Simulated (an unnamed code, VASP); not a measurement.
# Te2Mo: VASP beside the unnamed code, part 2 of 2

One calculation is typed for both programs; each brings its own data sets. How far apart do they land? The cell is taken from a series of runs on this material, whose earlier steps may have relaxed, scaled, displaced or heated it; both programs get it as it stands.

VASP 6.6.1 and the unnamed code.

So far: Starting point; VASP: zone-centre phonons, PBEsol.

### 3. The unnamed code: zone-centre phonons, PBEsol

Level of this step: the unnamed code beside VASP: Kohn-Sham DFT, plane waves, PBEsol (unnamed code).

The unnamed code runs on its PAW soft_1 files.

The same cell, functional, mesh and smearing now go to the unnamed code, which takes its cutoff from its data sets.

Input file input.yaml:

```yaml
crystal:
  lattice:
    - [3.4296028271, 0.0, 0.0]
    - [-1.7148014135, 2.9998244049, 0.0]
    - [0.0, 0.0, 30.424]
  atoms:
    - { symbol: Mo, position: [0.0, 0.0, 0.328687878] }
    - { symbol: Te, position: [0.332336582, 0.664673164, 0.3897218576] }
    - { symbol: Te, position: [0.667663418, 0.335326836, 0.2676538984] }
  periodic: [true, true, false]
kpoints:
  mp_grid: { grid: [15, 15, 1] }
hamiltonian:
  xc: pbesol
  pseudopotentials: { kind: paw, paw: { folder: soft_1 }, xc_functional: pbe }
scf:
  occupations: { method: methfessel_paxton, width: 0.2 }
output:
  eigenvalues: true
phonons:
  method: dfpt
```

On the command line:

```bash
$ dft run input.yaml --threads 4 --pin off --max-ram 16384MiB --backend cpu --events-out ev --progress --plain --runs-dir out
```

Numbers of over 12 decimals in the logs are rounded to 6 here.

Output:

```text
Warning: crystal.symmetry: narrowed to the stabiliser of the run's FFT grids — unitary ops 4 → 2. A phonons.method: dfpt run fills in the rows of the dynamical matrix that it does not solve by its symmetry operations, which is exact only for operations that map its FFT grids onto themselves: filled in by any other, the frequencies could depend on the order in which like atoms are typed, or, by more than the grids' own error, on where the crystal sits among the grids' points. Excluded: 2 operations. The run can therefore solve more perturbations, solve them on more k-points, or both, and cost more. [rest of the remark cut]
Engine: dft, aarch64-unknown-linux-gnu
Pseudopotentials: kind: paw
Pseudopotential: Mo, paw, valence charge 14, recommended cutoff 420 eV (normal), soft_1/Mo.paw
Pseudopotential: Te, paw, valence charge 16, recommended cutoff 420 eV (normal), soft_1/Te.paw
Functional definition: PBEsol
  exchange = pbesol_x
  correlation = pbesol_c
Crystal: 3 atoms, lattice volume = 313.008 Å³
Basis set: ecut = 420 eV, 6079 PW (Γ), exchange–correlation on 48×48×432 points (8 copies of the dense FFT grid, shifted against one another)
Bands: 28, of which v1, the nominal top of the filled ones, is band 23 counted from 1 (22 counted from 0)
Symmetry: 4 space group operations
k-points: 64 of 225 (irreducible under 2 space group operations, time reversal used)
Non-local potential: Mo, projectors of the file, l = 0: 3, l = 1: 2, l = 2: 2, l = 3: 1
Non-local potential: Te, projectors of the file, l = 0: 2, l = 1: 2, l = 2: 2, l = 3: 1
PAW form: soft (Blöchl's): semilocal exchange-correlation on the pseudo side does not see the compensation charge
PAW frozen core: Mo, regenerated for the run's functional, and the local potential with it (the file was generated under x = pbe(κ = 0.804, μ = 0.219515), c = pbe(β = 0.066725))
PAW frozen core: Te, regenerated for the run's functional, and the local potential with it (the file was generated under x = pbe(κ = 0.804, μ = 0.219515), c = pbe(β = 0.066725))
PAW one-centre angular grid: Mo, 590 points (default); XC on 64 Gauss nodes
PAW one-centre angular grid: Te, 590 points (default); XC on 64 Gauss nodes
Initial density: superposition of atomic densities (neutral atoms: chi_scale 0, normalization atom)
Initial wavefunctions: pseudopotential atomic-orbital guess
Functional: x = pbesol(κ = 0.804, μ = 0.123457), c = pbesol(β = 0.046)
SCF iter   1: F=—  HF=-18701.703803 eV  |F-HF|=—  |Δ(HF+E_count)|=         —  Δρ=2.38e-2  dr2=2.43e0  ethr=3.10e-3  ⟨swp⟩=16.0  Hψ=13924  notcnv=0
preconditioner: auto → LDOS  [metal: Δε(μ)=0.013 eV  Ē_g=7.719 eV  σ=0.200 eV  W_gap=0.05  n_scr=18 (ndim 8)  ℏωp=8.9 eV  f_vac=0.735  D(μ)=0.94/eV (n_scr^D=6)  β→1.0]
SCF iter   2: F=—  HF=-18701.529675 eV  |F-HF|=—  |Δ(HF+E_count)|=   1.74e-1  S|Δr|=    0.00e0  Δρ=2.19e-2  dr2=2.13e0  ethr=3.10e-3  ⟨swp⟩=4.2  Hψ=5044  notcnv=0  defer=4
SCF iter   3: F=—  HF=-18700.992605 eV  |F-HF|=—  |Δ(HF+E_count)|=   5.37e-1  S|Δr|=    0.00e0  Δρ=3.77e-3  dr2=8.15e-2  ethr=3.10e-3  ⟨swp⟩=3.7  Hψ=4648  notcnv=0  defer=4
SCF iter   4: F=—  HF=-18700.978507 eV  |F-HF|=—  |Δ(HF+E_count)|=   1.41e-2  S|Δr|=    0.00e0  Δρ=7.77e-4  dr2=4.86e-3  ethr=1.77e-4  ⟨swp⟩=2.5  Hψ=3113  notcnv=0  defer=3
SCF iter   5: F=—  HF=-18700.977354 eV  |F-HF|=—  |Δ(HF+E_count)|=   1.15e-3  S|Δr|=    0.00e0  Δρ=2.22e-4  dr2=2.81e-4  ethr=1.06e-5  ⟨swp⟩=4.1  Hψ=4517  notcnv=0  defer=3
SCF iter   6: F=—  HF=-18700.977383 eV  |F-HF|=—  |Δ(HF+E_count)|=   2.89e-5  S|Δr|=    0.00e0  Δρ=5.65e-5  dr2=5.56e-6  ethr=6.12e-7  ⟨swp⟩=3.5  Hψ=3845  notcnv=0  defer=3
SCF iter   7: F=—  HF=-18700.977394 eV  |F-HF|=—  |Δ(HF+E_count)|=   1.09e-5  S|Δr|=    0.00e0  Δρ=9.66e-6  dr2=2.58e-7  ethr=1.21e-8  ⟨swp⟩=3.5  Hψ=4208  notcnv=0  defer=3
SCF iter   8: F=—  HF=-18700.977484 eV  |F-HF|=—  |Δ(HF+E_count)|=   9.02e-5  S|Δr|=    0.00e0  Δρ=1.69e-6  dr2=6.92e-9  ethr=5.60e-10  ⟨swp⟩=3.9  Hψ=4203  notcnv=0  defer=3
SCF iter   9: F=—  HF=-18700.977484 eV  |F-HF|=—  |Δ(HF+E_count)|=   1.90e-8  S|Δr|=    0.00e0  Δρ=3.23e-7  dr2=1.12e-9  ethr=1.50e-11  ⟨swp⟩=3.5  Hψ=4157  notcnv=0  defer=3
SCF iter  10: F=—  HF=-18700.977484 eV  |F-HF|=—  |Δ(HF+E_count)|=   1.80e-9  S|Δr|=    0.00e0  Δρ=5.97e-8  dr2=2.08e-11  ethr=2.44e-12  ⟨swp⟩=3.1  Hψ=3055  notcnv=0  defer=3
SCF iter  11: F=-18700.977484 eV  HF=-18700.977484 eV  |F-HF|=3.64e-12  |Δ(HF+E_count)|=  3.27e-10  S|Δr|=    0.00e0  Δρ=1.90e-8  dr2=1.26e-12  ethr=1.00e-12  ⟨swp⟩=16.7  Hψ=14629  notcnv=0
SCF 1 converged in 11 iterations: F = -18700.977484 eV  dr2 = 1.26e-12
  greatest PAW one-centre occupation: 0.998 electrons in one spin orbital (limit 2), on the Mo atom at site 0 (counted from 0), in its partial waves of l = 0
DFPT response loops at Γ: preconditioner auto → none (partly filled bands, converged f_vac=0.741); β = 0.50; Broyden in place of MSR1
SCF converged after 11 iterations
Stability not checked: this state was not tested for a lower state beside it, because cold or Methfessel-Paxton smearing, or corrected tetrahedra, fill the levels in a way that the test cannot read (fill_not_monotonic; see scf.lower_state_search)
Free energy (F): -18700.977484 eV
Harris-Foulkes:  -18700.977484 eV  (|F-HF|=3.64e-12)
Internal energy: -18700.981225 eV  (E = F + TS)
E sigma→0 (E₀):  -18700.978419 eV
Entropy (-TS):   0.003741 eV (1.247 meV/atom)
Fermi energy:    -4.249769 eV
Step filling:    the computed levels leave a gap of 0.0082 eV = 0.0 smearing widths at the electron count; against every level under it full and every level over it empty, smearing changes F+E_penalty+E_count by +1.699 meV and its σ→0 estimate by +0.763 meV
--- Per-component energies (eV) ---
  E_band       = -1363.377096
  E_kinetic    = 768.948142
  E_local      = -110458.054528  (includes V_loc(G=0)·N_el)
  E_nonlocal   = 289.061705
  E_hartree    = 54707.669298
  E_xc         = -418.401419
  E_vxc        = -423.232865  (∫ρ·V_xc dr)
  E_paw        = -12342.964370  (= ΣΔE_a)
  E_vpaw       = -955.438240  (= ΣTr[D̂ρ^β])
  E_aug_tail   = 0.000221  (compensation charges beyond the density's cutoff)
  E_ewald      = 48751.800804
  E_core_change = 0.958922  (= ΣΔE_core)
  E_smearing   = 0.003741  (= −TS)
  E_closure    = -0.000000  (closes the sum)
  Σ components = -18700.977484   (vs F -18700.977484, Δ=0.00e0)
--- Band table (eV; the first three rows and the last of 64) ---
  k-point 0: bands = [... 19 lower, -6.6523, -5.6998, -5.0445, -4.9690, -2.6721, -2.5676, -0.6685, -0.5004, ... 1 higher]
  k-point 1: bands = [... 19 lower, -6.5491, -5.7036, -5.1648, -5.0492, -2.9748, -2.5500, -0.9944 (-0.9944°), -0.5719, ... 1 higher]
  k-point 2: bands = [... 19 lower, -6.4399, -5.8577, -5.4451, -5.2202, -3.4754, -2.5618, -1.8491, -0.8014, ... 1 higher]
  k-point 63: bands = [... 19 lower, -7.7929, -7.5356, -6.7594, -4.5102, -4.1524, -3.0842, -2.8467, -1.1255, ... 1 higher]
  ° read free of the cell's end (the report's vacuum.weakly_bound_levels)
--- Phonons (Γ-DFPT): 9 representative perturbations + reference, on 64 of 225 k-points (Σ response iterations 36) ---
  ASR residual: 1.239e-4 → 0.000e0 eV/Å²; symmetrization residual: 4.904e-5 eV/Å²
  The last average, over the group as it would stand without the narrowing to the FFT grids, took up to 1.019e-5 eV/Å² of the zone centre's force constants
  ASR residual per site (eV/Å²): 1.24e-4 6.64e-5 5.99e-5
  Γ frequencies (cm⁻¹): 0.00 0.00 0.00 112.30 112.79 162.25 177.99 180.37 249.65
  non-analytic LO–TO correction: not included (Born effective charges unavailable; polar crystals: no LO–TO splitting at Γ)
```

Run time: 2.6 min. Hardware: 4 threads of Arm Neoverse V1, shared host; peak memory 2 GiB.

The column dr2 measures how far the density is from self-consistency, as an energy; F and HF (Harris–Foulkes) agree once it is small.

### 4. Side by side

Known differences besides the potentials themselves: the unnamed code cuts the interaction across the vacuum, VASP repeats the sheet with a dipole correction (LDIPOL); the data sets hold 46 valence electrons in the unnamed code (on its PAW soft_1 files) and 26 in VASP; the cutoff is 420 eV in the unnamed code and 500 eV in VASP; the unnamed code makes its cores anew for this functional, VASP keeps those of its PBE data sets. Total energies have different zeros and are not compared.

Compared:

| quantity | unnamed code | VASP | difference |
| --- | --- | --- | --- |
| frequency 1 of the sorted lists (cm⁻¹) | 0.0 | -120.8 | +120.8 |

That frequency is where the two lists differ most. Here are all the zone-centre modes by rising frequency (cm⁻¹; imaginary ones negative). Three are rigid translations and should lie at zero:

| program | modes |
| --- | --- |
| unnamed code | 0.0, 0.0, 0.0, 112.3, 112.8, 162.2, 178.0, 180.4, 249.7 |
| VASP | -120.8, -0.1, -0.1, 112.4, 112.9, 162.8, 178.2, 180.6, 360.3 |

Not compared: the zone-centre modes one by one (VASP has an acoustic mode far from zero). Where the cell holds vacuum, a pressure given here is an average over it and none of the material.

### 5. What came out

| Quantity | Value |
| --- | --- |
| difference in frequency 1 of the sorted lists (zone-centre phonons, PBEsol) | 121 cm⁻¹ |

The difference in frequency 1 of the sorted lists is 121 cm⁻¹ (zone-centre phonons, PBEsol). The data sets hold unlike numbers of valence electrons (46 in the unnamed code and 26 in VASP), so part of the differences may come from the potentials. What causes the difference of the zone-centre phonons, PBEsol pair stays open here. Such differences can come from data sets, numerical settings and the points named under the comparisons, not from the functional's error against experiment.

### Correction: the dipole correction in a response run

The run discussed here is shown in an earlier part, not in this one.

The input of VASP's phonon run of Te2Mo at PBEsol combines linear response (IBRION = 8) with the dipole correction (LDIPOL). VASP doesn't warn of that, but in this version the combination can spoil the modes that move atoms along the normal. The modes show it: a free slab can be moved in any direction at no cost, so three of them must be zero, yet only two lie within 10 cm⁻¹ of zero.

The rerun leaves the dipole correction out. Changes to INCAR:

```diff
-LDIPOL = .TRUE.
-IDIPOL = 3
-DIPOL = 0.5 0.5 0.329
-LVHAR = .TRUE.
-KPAR = 2
+KPAR = 16
```

KPAR shares the k points among the ranks. The runs of the test:

| run | LDIPOL |
| --- | --- |
| first run | on |
| rerun | off |
| finite displacements | on |

The modes in cm⁻¹, with imaginary ones negative and each column sorted, so that a row need not be the same vibration throughout:

| no. | first run | rerun | finite displacements | unnamed code, unchanged |
| --- | --- | --- | --- | --- |
| 1 | -120.8 | -0.1 | -0.1 | 0.0 |
| 2 | -0.1 | -0.1 | -0.1 | 0.0 |
| 3 | -0.1 | 0.0 | 0.0 | 0.0 |
| 4 | 112.4 | 112.4 | 112.3 | 112.3 |
| 5 | 112.9 | 112.9 | 112.8 | 112.8 |
| 6 | 162.8 | 162.7 | 162.7 | 162.2 |
| 7 | 178.2 | 178.2 | 178.1 | 178.0 |
| 8 | 180.6 | 180.6 | 180.5 | 180.4 |
| 9 | 360.3 | 251.9 | 250.6 | 249.7 |

Finite displacements (IBRION = 6) are an independent check, and do work with the dipole correction. Row by row, the rerun and that check differ by at most 1.3 cm⁻¹. The first run was on 2 MPI ranks of Intel Xeon Platinum 8375C at 2.90GHz (Ice Lake), shared host. The new runs used another build of VASP 6.6.1, on 16 MPI ranks of AMD EPYC (Zen 4) in a virtual machine, shared host.

Row by row, the first run and the rerun differ most at no. 1 (-120.8 against -0.1 cm⁻¹) and no. 9 (360.3 against 251.9 cm⁻¹). Row by row, the rerun and the unnamed code differ by at most 2.3 cm⁻¹. These values supersede the first ones. Other numbers and conclusions above still rest on the first settings, and may be off too.

[Lines on the potential files, build, host, timing and source positions are cut from VASP's logs without a mark.]

[Logs are printed without paths, hosts, clocks, repeated set-up lines and the standing remarks that a program may print on its own settings, such as how far it seeks lower states.]

[Hosts, paths, dates, database ids (printed as entryN), source tags and the programs' standing remarks are cut or masked in the printed files.]

[VASP runs that did not converge can be left out without a line of their own.]
